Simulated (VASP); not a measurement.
# CaF2 in VASP: notebook

Runs on CaF2. Level: PBEsol. Tasks: single point.

Everything below comes from runs of VASP 6.6.1. Logs are shortened: lines on timing, memory, paths and dates and some standing lists are left out, and cuts for length are marked.

## (1) The cell of the first run

The cell holds a slab with vacuum, 6 atoms: a = 3.862 Å, b = 3.862 Å, c = 11.519 Å, α = 90.00°, β = 90.00°, γ = 60.00°.

## (2) Single point, PBEsol

Contents of INCAR:

```
SYSTEM = CaF2
  PREC = Accurate
  ENCUT = 520
  EDIFF = 1E-6
  ISMEAR = -1
  SIGMA = 0.1
  LREAL = .False.
  LASPH = .True.
  NELM = 120
  ALGO = Normal
  ISIF = 2
  LWAVE = .False.
  LCHARG = .True.
  LDIPOL = .True.
  IDIPOL = 3
  DIPOL = 0.5 0.5 0.489
  GGA = PS
  LELF = .True.
  LVHAR = .True.
  LVACPOTAV = .True.
  NBANDS = 33
  GGA_COMPAT = .False.
  NELMDL = -8
```

Contents of KPOINTS:

```
Automatic mesh
0
Gamma
  4 4 1
  0 0 0
```

Contents of POSCAR:

```
CaF2
1.0
    3.8622172388      0.0000000000      0.0000000000
    1.9311086194      3.3447782438      0.0000000000
    0.0000000000      0.0000000000     11.5186025480
Ca F
2 4
Direct
    0.0000000000      0.0000000000      0.2604482608
    0.3333333333      0.3333333333      0.5342216770
    0.3333333333      0.3333333333      0.3288916148
    0.0000000000      1.0000000000      0.4657783230
    0.6666666667      0.6666666667      0.6026650311
    0.3333333333      0.3333333333      0.7395517392
```

Potentials or basis: VASP PAW PBE potentials, release 64 (Ca_sv, F).

The run is started by

```
$ cat potpaw_PBE.64/Ca_sv/POTCAR potpaw_PBE.64/F/POTCAR > POTCAR
$ mpirun -np 1 vasp_std > vasp.out
```

OUTCAR:

```text
SYSTEM = CaF2
   PREC = Accurate
   ENCUT = 520
   EDIFF = 1E-6
   ISMEAR = -1
   LREAL = .False.
   LASPH = .True.
   NELM = 120
   ISIF = 2
   GGA = PS
   NELMDL = -8

 ion  position               nearest neighbor table
   1  0.000  0.000  0.260-   3 2.37   3 2.37   3 2.37   4 2.37
   2  0.333  0.333  0.534-   4 2.37   4 2.37   4 2.37   5 2.37   3 2.37   6 2.37   5 2.37   5 2.37

   3  0.333  0.333  0.329-   1 2.37   1 2.37   1 2.37   2 2.37
   4  0.000  0.000  0.466-   2 2.37   2 2.37   2 2.37   1 2.37
   5  0.667  0.667  0.603-   2 2.37   2 2.37   2 2.37
   6  0.333  0.333  0.740-   2 2.37

  LATTYP: Found a hexagonal cell.
 ALAT       =     3.8622172389
 C/A-ratio  =     2.9823808024

  Lattice vectors:

 A1 = (  -1.9311086194,  -3.3447782438,   0.0000000000)
 A2 = (   3.8622172388,   0.0000000000,   0.0000000000)
 A3 = (   0.0000000000,   0.0000000000,  11.5186025480)

Analysis of symmetry for initial positions (statically):
=====================================================================
 Subroutine PRICEL returns:
 Original cell was already a primitive cell.

 Routine SETGRP: Setting up the symmetry group for a
 hexagonal supercell.

 Subroutine GETGRP returns: Found  6 space group operations
 (whereof  6 operations were pure point group operations)
 out of a pool of 24 trial point group operations.

The static configuration has the point symmetry C_3v.

Analysis of symmetry for dynamics (positions and initial velocities):
=====================================================================
 Subroutine PRICEL returns:
 Original cell was already a primitive cell.

 Routine SETGRP: Setting up the symmetry group for a
 hexagonal supercell.

 Subroutine GETGRP returns: Found  6 space group operations
 (whereof  6 operations were pure point group operations)
 out of a pool of 24 trial point group operations.

The dynamic configuration has the point symmetry C_3v.

 Subroutine INISYM returns: Found  6 space group operations
 (whereof  6 operations are pure point group operations),
 and found     1 'primitive' translations

----------------------------------------------------------------------------------------
[... 78 lines left out ...]
   ENCUT  =  520.0 eV  38.22 Ry    6.18 a.u.   7.18  7.18 21.42*2*pi/ulx,y,z
   NELM   =    120;   NELMIN=  2; NELMDL= -8     # of ELM steps
   EDIFF  = 0.1E-05   stopping-criterion for ELM
   LREAL  =      F    real-space projection
   EDIFFG = 0.1E-04   stopping-criterion for IOM
   NSW    =      0    number of steps for IOM
   IBRION =     -1    ionic relax: 0-MD 1-quasi-New 2-CG
   NFREE  =      0    steps in history (QN), initial steepest desc. (CG)
   ISIF   =      2    stress and relaxation
   ISYM   =      2    0-nonsym 1-usesym 2-fastsym
   POTIM  = 0.5000    time-step for ionic-motion
   TEBEG  =    0.0;   TEEND  =   0.0 temperature during run
   PSTRESS=    0.0 pullay stress
   NELECT =      48.0000    total number of electrons
   NUPDOWN=      -1.0000    fix difference up-down
   EMIN   =  10.00;   EMAX   =-10.00  energy-range for DOS
   EFERMI =   0.00;   METHOD = LEGACY
   ISMEAR =    -1;   SIGMA  =   0.10  broadening in eV -4-tet -1-fermi 0-gaus
   EFERMI_NEDOS =   21; number of points for ismear=-14 and -15
   IALGO  =     38    algorithm
   IMIX   =      4    mixing-type and parameters
     AMIX     =   0.40;   BMIX     =  1.00
     AMIX_MAG =   1.60;   BMIX_MAG =  1.00
  volume/ion in A,a.u.               =      24.80       167.36
  Fermi-wavevector in a.u.,A,eV,Ry     =   1.122761  2.121711 17.151398  1.260592
  Thomas-Fermi vector in A             =   2.259423
   LORBIT       =      0    0 simple, 1 ext, 2 COOP (PROOUT), +10 PAW based schemes
   GGA     = PS    functional components
   LHFCALC =     F    Hartree Fock is set to
   AEXX    =    0.0000 exact exchange contribution
   IVDW    =     0    specifies the selected vdW correction
   LEPSILON=     F    determine dielectric tensor
   LRPA    =     F    only Hartree local field effects (RPA)
 non-spin polarized calculation
  energy-cutoff  :      520.00
  volume of cell :      148.80
 maximum number of plane-waves:      4016
 NGX is ok and might be reduce to    30
   NGX = 15   NGY = 15   NGZ = 43

 number of electron      47.9999979 magnetization

 dipolmoment           0.000000      0.000000      0.567182 electrons x Angstroem

 Free energy of the ion-electron system (eV)
  ---------------------------------------------------
  ext. energy  EPLUGINS =         0.00000000
  ---------------------------------------------------
  free energy    TOTEN  =       -28.47264885 eV

  energy without entropy =      -28.22995065  energy(sigma->0) =      -28.35129975

 E-fermi :  -2.2856     XC(G=0):  -6.8540

 val. band max:       -2.4112227533   @ k =   0.5000   0.0000   0.0000
 cond. band min:      -1.5691946248   @ k =   0.5000   0.2500   0.0000
 fundamental gap:      0.8420281285
 Fermi energy:        -2.2855964868

 k-point     1 :       0.0000    0.0000    0.0000
  band No.  band energies     occupation
      1     -44.2153      2.00000
      2     -39.7464      2.00000
      3     -27.1083      2.00000
      4     -25.3136      2.00000
      5     -25.2654      2.00000
      6     -25.2654      2.00000
[... 133 lines left out ...]
     32       4.6290      0.00000
     33       4.8760      0.00000

------------------------ aborting loop because EDIFF is reached ----------------------------------------

  FORCE on cell =-STRESS in cart. coord.  units (eV):
  Direction    XX          YY          ZZ          XY          YZ          ZX
  --------------------------------------------------------------------------------------
  -------------------------------------------------------------------------------------
  Total       -1.1518023     -1.1518023     -2.9915663      0.0000000     -0.0000000      0.0000000
  in kB      -12.4017998    -12.4017998    -32.2110877      0.0000000     -0.0000000      0.0000000
  external PRESSURE =     -19.0048957 kB  Pullay stress =       0.0000000 kB

 VOLUME and BASIS-vectors are now :
 -----------------------------------------------------------------------------
  energy-cutoff  :      520.00
  volume of cell :      148.80
      direct lattice vectors                 reciprocal lattice vectors
     3.862217239  0.000000000  0.000000000     0.258918631 -0.149486741  0.000000000
     1.931108619  3.344778244  0.000000000     0.000000000  0.298973483  0.000000000
     0.000000000  0.000000000 11.518602548     0.000000000  0.000000000  0.086816087

 POSITION                                       TOTAL-FORCE (eV/Angst)
 -----------------------------------------------------------------------------------
      0.00000      0.00000      3.00000        -0.000000     -0.000000      1.951188
      1.93111      1.11493      6.15349        -0.000000     -0.000000      3.267440
      1.93111      1.11493      3.78837         0.000000      0.000000     -1.447316
      0.00000      0.00000      5.36512        -0.000000     -0.000000     -1.823548
      3.86222      2.22985      6.94186        -0.000000     -0.000000     -1.344295
      1.93111      1.11493      8.51860        -0.000000     -0.000000     -0.603468
 -----------------------------------------------------------------------------------
    total drift:                                0.000001      0.000000      0.155485

  FREE ENERGIE OF THE ION-ELECTRON SYSTEM (eV)
  ---------------------------------------------------
  free  energy   TOTEN  =       -28.4726488511 eV

  energy  without entropy=      -28.2299506505  energy(sigma->0) =      -28.35129975
```

stdout:

```text
POSCAR found type information on POSCAR CaF
 POSCAR found :  2 types and       6 ions
 scaLAPACK will be used
 -----------------------------------------------------------------------------
|                                                                             |
[... 73 lines left out ...]
|     field-free region was found. Please increase the size of  your cell     |
|     in the dimension of the dipole correction to obtain accurate            |
|     workfunction values.                                                    |
|                                                                             |
 -----------------------------------------------------------------------------
```

Wall time 72 s (1 thread of Intel Xeon 8481C, shared host); peak memory 0.26 GiB.

Results:

| Quantity | Value |
| --- | --- |
| Free energy | -28.4726 eV |
| Largest force | 3.267 eV/Å |
| Band gap on the k mesh | zero (bands 24 and 25 overlap by 0.04 eV) |

Forces on the atoms (eV/Å):
```
Ca   0.000  0.000  1.951
Ca   0.000  0.000  3.267
F    0.000  0.000 -1.447
F    0.000  0.000 -1.824
F    0.000  0.000 -1.344
F    0.000  0.000 -0.603
```

Caveat: the k points lie up to 0.47 Å⁻¹ apart; the PAW data sets were made with another functional, which shifts forces and pressure a little.

[end of part 1 of 2]

The gap in the log of VASP goes by the Fermi energy; the results here count the filled bands.

A closer look at the VASP input:

The output of one of the VASP runs behind these results (CaF2, PBEsol, 4×4×1 mesh) holds a warning:

```
The minimum charge density times volume of the cell along the axis
of the dipole correction is larger 1E-1, which could mean that your
workfunction is not accurate as there is no field free region in
your cell. Please consider either increasing the size of your cell
along the dipole correction (vacuum dimension) or perhaps
increasing the precision of your calculation.
```

The vacuum is too thin. The density hasn't died away where the dipole correction puts its step in the potential, so the correction isn't reliable.

The run was repeated with 8 Å more vacuum, the slab at the cell's centre, and this line in the INCAR, all else as before:

```
DIPOL = 0.5 0.5 0.5
```

The warning no longer appears.

|  | first run | second run |
| --- | --- | --- |
| dipole moment along the normal (e·Å) | 0.567 | 0.495 |
| energy per atom, σ → 0 (eV) | -4.7252 | -4.7377 |
| largest force on an atom (eV/Å) | 3.267 | 3.323 |

With the change the dipole moment falls by 0.072 e·Å and the energy per atom falls by 0.0125 eV. As far as this setting goes, the second run's values are the better ones. The other settings are as before, and weren't tested. A separate warning, that VASP found no points to average the vacuum level over, does appear in the second run's output, so the level should be checked against the potential. The second run is a new one, and none of those above.

Both runs used VASP 6.6.1, the later one in a build with local bug fixes that don't change this comparison. The second took 58 s on one core of an Intel Xeon 6975P-C, on a shared host.
